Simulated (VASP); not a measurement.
The system is Rh (an interface model).

```xyz
12
Lattice="2.7076 0.0000 0.0000 -1.3538 2.3449 0.0000 0.0000 0.0000 26.5492" Properties=species:S:1:pos:R:3 pbc="T T T"
Rh   -1.3538    2.3449    0.0000
Rh    0.0000    1.5633    2.2184
Rh    1.3538    0.7816    4.4229
Rh    2.7076    0.0000    6.6373
Rh    0.0000    1.5633    8.8517
Rh    1.3538    0.7816   11.0562
Rh    2.7076    0.0000   13.2746
Rh    1.3538    0.7816   15.4929
Rh    0.0000    1.5633   17.6975
Rh    2.7076    0.0000   19.9119
Rh    1.3538    0.7816   22.1262
Rh    0.0000    1.5633   24.3308
```

The cell was built by a generator and needn't be a form met in nature.

Program: VASP 6.6.1. Alike in all runs: task single point; potentials or basis VASP PAW PBE potentials, release 64 (Rh_pv); no spin polarisation; cell as given; cutoff (eV) 520.

Order these runs on this cell by their pressure, lowest first.
A. level PBE; k mesh 20 × 20 × 3; smearing gaussian 0.6 eV; mesh quality not flagged
B. level PBE; k mesh 6 × 6 × 1; smearing methfessel-paxton 0.1 eV; mesh quality coarse
C. level PBE+D3(BJ); k mesh 20 × 20 × 3; smearing methfessel-paxton 0.1 eV; mesh quality not flagged

C (-7.4 GPa), B (0.6 GPa), A (2.7 GPa).

Caveats: some runs use coarse meshes.

Not every run made on this cell is shown here.

Wall-clock times with 12 atoms in the input: PBE single point (2 runs), 60 s to 7.8 min each; PBE+D3(BJ) single point, 7.5 min. They ran on 4 MPI ranks of Intel Xeon Platinum 8375C (Ice Lake). Launch command: `mpirun -np 4 vasp_std > vasp.out`. Each time covers all that its run computed. The hosts were shared, so the times are rough.

Refining the calculation:

The output of one of the VASP runs behind these results (Rh, PBE, 20×20×3 mesh) holds a warning:

```
Your highest band is occupied at some k-points! Unless you are
performing a calculation for an insulator or semiconductor, without
unoccupied bands, you have included TOO FEW BANDS!! Please increase
the parameter NBANDS in file INCAR to ensure that the highest band
is unoccupied at all k-points. It is always recommended to include
a few unoccupied bands to accelerate the convergence of
molecular-dynamics runs (even for insulators or semiconductors),
since the presence of unoccupied bands improves wavefunction
prediction and helps to suppress 'band-crossings'.
```

With 108 bands the highest one wasn't always empty. A run without an empty band can't tell whether further states should be occupied, and if they should, its results are off.

The run was repeated with this line in the INCAR, and nothing else changed:

```
NBANDS = 152
```

The warning no longer appears.

|  | first run | second run |
| --- | --- | --- |
| pressure (GPa) | 2.72 | 2.72 |

Here the values hardly move, which could only be known by checking.

Both runs used VASP 6.6.1, the later one in a build with local bug fixes. The second took 30 min on one core of an Intel Xeon 6975P-C, on a shared host.
